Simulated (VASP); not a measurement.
AlGaN2:

```xyz
8
Lattice="3.1440 0.0514 0.0445 -1.5275 2.6893 0.0262 0.1441 0.1813 10.3013" Properties=species:S:1:pos:R:3 pbc="T T T"
Al   -1.4369    2.7182    2.4956
Al    1.5746    0.9264    0.0902
Ga    1.4563    0.8411    5.1916
Ga    3.0992    0.2029    7.6018
N     1.7120    0.9835    1.8528
N    -1.3924    2.6679    4.4068
N     1.7277    1.2100    7.1379
N    -1.2441    2.7516    9.5266
```

The cell was built by a generator and needn't be a form met in nature.

| Property | Result |
| --- | --- |
| Program | VASP 6.6.1 |
| Task | relaxation of cell and atoms |
| Functional | PBE |
| Potentials or basis | VASP PAW PBE potentials, release 64 (Al, Ga_d, N) |
| Cutoff | 520 eV |
| k mesh | 6 × 6 × 2 |
| Occupations | gaussian, width 0.05 eV |
| Spin | no spin polarisation |

At the start: pressure 8.5 GPa; volume 10.98 Å³/atom.

Where does the relaxation end?

Over 27 steps the energy falls by 263.2 meV/atom and the volume is 11.19 Å³/atom (+1.9 %); space group P3m1 (No. 156, to 0.05 Å).

Step by step:
```csv
step,energy change (eV),largest force (eV/Å),pressure (GPa),volume (Å³)
1,0.0000,5.1836,8.53,87.86
2,-0.8565,3.7946,-7.97,95.45
3,-1.5649,2.5448,-4.48,92.05
4,-1.9331,0.8026,0.80,89.22
5,-1.9370,0.7933,0.20,89.48
6,-2.0289,0.3985,0.63,89.24
7,-2.0324,0.5012,0.78,89.19
8,-2.0634,0.3672,-0.46,89.77
9,-2.0636,0.3900,-0.66,89.82
10,-2.0787,0.1903,0.01,89.49
11,-2.0808,0.2125,0.33,89.35
12,-2.0919,0.1777,0.18,89.46
13,-2.0934,0.2001,0.13,89.50
14,-2.0936,0.2101,0.07,89.52
15,-2.1001,0.1246,-0.33,89.69
16,-2.1002,0.1387,-0.30,89.70
17,-2.1026,0.0834,0.11,89.43
18,-2.1026,0.0866,0.22,89.43
19,-2.1041,0.0695,0.14,89.48
20,-2.1041,0.0731,0.09,89.48
21,-2.1047,0.0411,-0.20,89.59
22,-2.1047,0.0418,-0.11,89.58
23,-2.1047,0.0405,-0.12,89.58
24,-2.1051,0.0337,0.01,89.52
25,-2.1052,0.0551,0.11,89.48
26,-2.1054,0.0323,0.07,89.51
27,-2.1055,0.0222,0.01,89.52
```

Final structure:
```
Al Ga N
1.0
     3.17188    0.00028    0.00044
    -1.58547    2.74674    0.00105
    -0.00123    0.00416   10.27457
Al Ga N
2 2 4
Direct
  0.99762 0.98955 0.23794
  0.66466 0.32304 0.99504
  0.66407 0.32456 0.48874
  0.99682 0.99074 0.74541
  0.66431 0.32281 0.18078
  0.99750 0.99104 0.42368
  0.66366 0.32401 0.68123
  0.99796 0.98991 0.93889
```

The PBE cell relaxation behind this (8 atoms in its input) needed 16 min (wall time) on one MPI rank of Intel Xeon Platinum 8259CL (Skylake/Cascade Lake). Launch command: `mpirun -np 1 vasp_std > vasp.out`. The host was shared with other jobs.

Refining the calculation:

The output of the VASP run above holds a warning:

```
You have a (more or less) 'small supercell' and for smaller cells
it is recommended to use the reciprocal-space projection scheme!
The real-space optimization is not efficient for small cells and it
is also less accurate ...
Therefore, set LREAL=.FALSE. in the INCAR file.
```

LREAL = Auto evaluates the projectors on a real-space grid. That approximation is meant to save time in large cells, and LREAL = .FALSE. avoids its error.

The run was repeated with this line in the INCAR, and nothing else changed:

```
LREAL = .FALSE.
```

The warning no longer appears.

|  | first run | second run |
| --- | --- | --- |
| relaxed volume per atom (Å³) | 11.19 | 11.19 |
| relaxed length of the first cell vector (Å) | 3.172 | 3.172 |
| relaxed length of the third cell vector (Å) | 10.275 | 10.276 |

Here the values hardly move, which could only be known by checking.

Both runs used VASP 6.6.1, the later one in a build with local bug fixes. The second took 7.8 min on one core of an Intel Xeon 6975P-C, on a shared host.
